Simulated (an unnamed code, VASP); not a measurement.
# Cross-check of GaN between VASP and the unnamed code, part 2 of 2

Aim: how closely do two programs agree when they are given the same cell, functional and k mesh? The cell is taken from a series of runs on this material, whose earlier steps may have relaxed, scaled, displaced or heated it; both programs get it as it stands.

VASP 6.6.1 and the unnamed code.

So far: The starting structure; VASP: G0W0 gap, LDA.

**3. The unnamed code: G0W0 gap, LDA**

Level of this step: the unnamed code beside VASP: G0W0 on Kohn-Sham DFT, plane waves, LDA (unnamed code).

The unnamed code runs on its default PAW (the set named soft_2) files.

The same cell, functional (in two slightly different forms) and mesh now go to the unnamed code, which takes its cutoff from its data sets.

File input.yaml:

```yaml
crystal:
  lattice:
    - [0.0, 2.2084305978, 2.2969517644]
    - [2.2084305978, 0.0, 2.2969517644]
    - [2.2084305978, 2.2084305978, 0.0]
  atoms:
    - { symbol: Ga, position: [0.0, 0.0, 0.0] }
    - { symbol: "N", position: [0.25, 0.25, 0.25] }
kpoints:
  mp_grid: { grid: [8, 8, 8] }
hamiltonian:
  xc: lda
scf:
  occupations: { method: fixed }
gw:
  n_empty_bands: 102
  ecut_chi: 160.0
  qp_bands: [v3, c1]
  screening: { model: contour_deformation }
```

Run with:

```console
dft run input.yaml --threads 14 --pin off --max-ram 73728MiB --backend cpu --events-out ev --progress --plain --runs-dir out
```

Numbers of over 12 decimals in the logs are rounded to 6 here.

The log of the run:

```text
Engine: dft, aarch64-unknown-linux-gnu
Pseudopotentials: kind: paw
Pseudopotential: Ga, paw, valence charge 13, recommended cutoff 420 eV (normal), Ga.paw
Pseudopotential: N, paw, valence charge 5, recommended cutoff 420 eV (normal), N.paw
Functional definition: SPW92
  exchange = slater_x
  correlation = pw_c
Crystal: 2 atoms, lattice volume = 22.405 Å³
Basis set: ecut = 420 eV, 427 PW (Γ)
Bands: 13, of which v1, the nominal top of the filled ones, is band 9 counted from 1 (8 counted from 0)
Symmetry: 8 space group operations
Space group: I-4m2 (ITA 119), of the structure as read, at distance tolerance 2.8e-5 Å
k-points: 59 of 512 (time reversal used)
Non-local potential: Ga, projectors of the file, l = 0: 2, l = 1: 2, l = 2: 3, l = 3: 1
Non-local potential: N, projectors of the file, l = 0: 2, l = 1: 2, l = 2: 1
PAW form: soft (Blöchl's): semilocal exchange-correlation on the pseudo side does not see the compensation charge
PAW frozen core: Ga, regenerated for the run's functional, and the local potential with it (the file was generated under x = pbe(κ = 0.804, μ = 0.219515), c = pbe(β = 0.066725))
PAW frozen core: N, regenerated for the run's functional, and the local potential with it (the file was generated under x = pbe(κ = 0.804, μ = 0.219515), c = pbe(β = 0.066725))
PAW one-centre angular grid: Ga, 590 points (default); XC on 64 Gauss nodes
PAW one-centre angular grid: N, 110 points (default); XC on 64 Gauss nodes
Initial density: superposition of atomic densities (neutral atoms: chi_scale 0, normalization atom), corrected by the library's trained network
Initial wavefunctions: pseudopotential atomic-orbital guess
Functional: x = slater, c = lda
SCF iter   1: F=—  HF=-4082.081333 eV  |F-HF|=—  |Δ(HF+E_count)|=         —  Δρ=1.31e-2  dr2=3.63e-2  ethr=1.77e-3  ⟨swp⟩=4.3  Hψ=3553  notcnv=0  defer=91
preconditioner: auto → none  [insulator: Δε(μ)=1.693 eV  Ē_g=18.788 eV  n_scr=8 (ndim 8)  ℏωp=33.3 eV  f_vac=0.000  ε∞_Penn≈4.1]
SCF iter   2: F=—  HF=-4082.072585 eV  |F-HF|=—  |Δ(HF+E_count)|=   8.75e-3  Δρ=6.45e-3  dr2=6.46e-3  ethr=2.01e-4  ⟨swp⟩=2.4  Hψ=1590  notcnv=0  defer=117
SCF iter   3: F=—  HF=-4082.070614 eV  |F-HF|=—  |Δ(HF+E_count)|=   1.97e-3  Δρ=1.69e-3  dr2=2.59e-4  ethr=3.59e-5  ⟨swp⟩=2.0  Hψ=1049  notcnv=0  defer=117
SCF iter   4: F=—  HF=-4082.070513 eV  |F-HF|=—  |Δ(HF+E_count)|=   1.01e-4  Δρ=5.89e-4  dr2=2.45e-5  ethr=1.44e-6  ⟨swp⟩=2.9  Hψ=1386  notcnv=0  defer=115
SCF iter   5: F=—  HF=-4082.070498 eV  |F-HF|=—  |Δ(HF+E_count)|=   1.53e-5  Δρ=3.57e-5  dr2=1.42e-7  ethr=1.36e-7  ⟨swp⟩=2.1  Hψ=1260  notcnv=0
SCF iter   6: F=-4082.070498 eV  HF=-4082.070498 eV  |F-HF|=2.64e-9  |Δ(HF+E_count)|=   7.46e-9  Δρ=7.40e-6  dr2=5.99e-9  ethr=5.56e-10  ⟨swp⟩=4.2  Hψ=2826  notcnv=0
SCF 1 converged in 6 iterations: F = -4082.070498 eV  dr2 = 5.99e-9
  greatest PAW one-centre occupation: 0.996 electrons in one spin orbital (limit 2), on the Ga atom at site 0 (counted from 0), in its partial waves of l = 2
NSCF: frozen V_eff on 59 k-points
G₀W₀ screening: q 1/59
[... further progress lines ...]
NSCF: frozen V_eff on 1 k-points
NSCF: frozen V_eff on 1 k-points
SCF converged after 6 iterations
Free energy (F): -4082.070498 eV
Harris-Foulkes:  -4082.070498 eV  (|F-HF|=2.64e-9)
Internal energy: -4082.070498 eV  (E = F + TS)
E sigma→0 (E₀):  -4082.070498 eV
Fermi energy:    9.676830 eV
--- Per-component energies (eV) ---
  E_band       = -7.924949
  E_kinetic    = 247.369959
  E_local      = -1936.001884  (includes V_loc(G=0)·N_el)
  E_nonlocal   = 477.577383
  E_hartree    = 889.172520
  E_xc         = -128.008096
  E_vxc        = -134.421102  (∫ρ·V_xc dr)
  E_paw        = -2034.987743  (= ΣΔE_a)
  E_vpaw       = -440.793920  (= ΣTr[D̂ρ^β])
  E_aug_tail   = 0.000034  (compensation charges beyond the density's cutoff)
  E_ewald      = -1599.001196
  E_core_change = 1.808524  (= ΣΔE_core)
  E_smearing   = -0.000000  (= −TS)
  E_closure    = 0.000000  (closes the sum)
  Σ components = -4082.070498   (vs F -4082.070498, Δ=0.00e0)
--- Band table (eV; the first three rows and the last of 59) ---
  k-point 0: bands = [... 5 lower, -3.6668, 9.4748, 9.6768, 9.6768, 11.4742, 19.8344, 19.8344, 19.9395]
  k-point 1: bands = [... 5 lower, -3.6703, 8.0850, 9.3619, 9.5221, 12.5867, 19.1154, 20.1167, 20.1355]
  k-point 2: bands = [... 5 lower, -3.6062, 5.7014, 8.9547, 9.1815, 13.7416, 18.2864, 20.2372, 20.4835]
  k-point 58: bands = [... 5 lower, -1.9437, 3.0182, 7.0119, 7.0119, 13.0663, 16.6305, 20.8920, 23.7111]
--- G₀W₀: contour deformation, 7 samples at zero and on the imaginary axis and 3 off it, 512 q-points, 102 empty bands' worth ---
[...]
32     9      8.4828   -22.7868     3.0967   -19.0879  0.7684     7.8755     7.8806  root
    32    10     14.9177   -10.5926    -4.7849   -16.2788  0.7864    15.8315    15.8190  root
    33     7      5.3778   -23.5315     4.0008   -18.7601  0.7399     4.5990     4.6073  root
    33     8      7.4260   -21.9607     3.3164   -17.9801  0.7619     6.7539     6.7618  root
    33     9      8.4678   -23.0042     3.0884   -19.3153  0.7687     7.8623     7.8673  root
    33    10     14.8847   -10.5955    -4.7561   -16.2481  0.7869    15.7936    15.7812  root
    34     7      4.1315   -23.0280     4.3596   -17.9300  0.7220     3.3854     3.3932  root
    34     8      6.3499   -21.1213     3.4646   -16.9546  0.7557     5.6377     5.6478  root
    34     9      7.1348   -21.6282     3.3735   -17.5731  0.7604     6.4447     6.4533  root
    34    10     14.5802    -9.2977    -4.4238   -14.4276  0.8060    15.2930    15.2863  root
    35     7      3.6146   -21.3506     4.2600   -16.4326  0.7191     2.9520     2.9567  root
    35     8      5.5915   -20.9862     3.7266   -16.5212  0.7448     4.8390     4.8532  root
    35     9      6.8146   -21.2909     3.4024   -17.1931  0.7589     6.1102     6.1193  root
    35    10     15.2784    -9.5213    -4.5294   -14.7999  0.8017    16.0359    16.0277  root
    36     7      3.6637   -21.5119     4.2623   -16.5705  0.7214     2.9790     2.9847  root
    36     8      5.5610   -21.0174     3.7795   -16.5031  0.7420     4.8111     4.8262  root
    36     9      7.2197   -21.6234     3.3118   -17.6345  0.7624     6.5346     6.5426  root
    36    10     16.0635    -9.4231    -4.7101   -14.9288  0.7970    16.8693    16.8592  root
    37     7      3.8729   -22.1981     4.3650   -17.0897  0.7221     3.1214     3.1295  root
    37     8      6.7443   -21.7874     3.4710   -17.6245  0.7564     6.0427     6.0525  root
    37     9      7.9831   -22.4876     3.1788   -18.6787  0.7666     7.3470     7.3530  root
    37    10     15.6520   -10.0988    -4.9511   -15.9741  0.7895    16.5904    16.5761  root
    38     7      4.1729   -23.0843     4.3508   -17.9909  0.7238     3.4223     3.4303  root
    38     8      6.4818   -21.2479     3.5059   -17.0426  0.7546     5.7723     5.7824  root
[...]
57     7      3.2450   -22.0691     4.4175   -16.9627  0.7226     2.5451     2.5562  root
    57     8      6.4016   -20.3352     3.3913   -16.2568  0.7559     5.7050     5.7145  root
    57     9      6.4805   -21.4248     3.5817   -17.1234  0.7545     5.7505     5.7609  root
    57    10     14.3489    -9.6549    -4.2303   -14.5381  0.8098    15.0069    15.0018  root
    58     7      3.0182   -22.5211     4.5601   -17.2418  0.7191     2.2893     2.2991  root
    58     8      7.0119   -21.3084     3.4172   -17.2169  0.7589     6.3296     6.3376  root
    58     9      7.0119   -21.3084     3.4172   -17.2169  0.7589     6.3296     6.3376  root
    58    10     13.0663    -9.1123    -4.0236   -13.6834  0.8227    13.6170    13.6138  root
```

Elapsed: 2.8 min, on 14 threads of Arm Neoverse V2, shared host; peak memory 0.71 GiB.

Reading the cycles: dr2 is the Hartree energy of the density residual (eV), the measure of convergence; HF is the Harris–Foulkes estimate of the energy, which meets the free energy F at convergence.

**4. Side by side**

Known differences besides the potentials themselves: the two LDA forms differ slightly; fixed occupations in the unnamed code, narrow Gaussian smearing in VASP; the cutoff is 420 eV in the unnamed code and 450 eV in VASP; VASP's log shows a relativistic correction to its local exchange, the unnamed code's none; the unnamed code integrates over frequency by contour deformation, VASP on a grid of NOMEGA points. Total energies have different zeros and are not compared.

The two programs side by side:

```tsv
quantity	unnamed code	VASP	difference
G0W0 gap on the mesh (eV)	2.99	3.02	-0.04
Kohn-Sham gap under it (eV)	1.80	1.81	-0.02
```

**5. Results**

```
difference in G0W0 gap on the mesh (G0W0 gap, LDA) : -0.038 eV
```

**Reading.** The difference in G0W0 gap on the mesh is -0.038 eV (G0W0 gap, LDA). How closely two codes agree says nothing of how well the functional describes the real material.

[Lines on the potential files, build, host, timing and source positions are cut from VASP's logs without a mark.]

[Logs are printed without paths, hosts, clocks, repeated set-up lines and the standing remarks that a program may print on its own settings, such as how far it seeks lower states.]

[Hosts, paths, dates, database ids (printed as entryN), source tags and the programs' standing remarks are cut or masked in the printed files.]
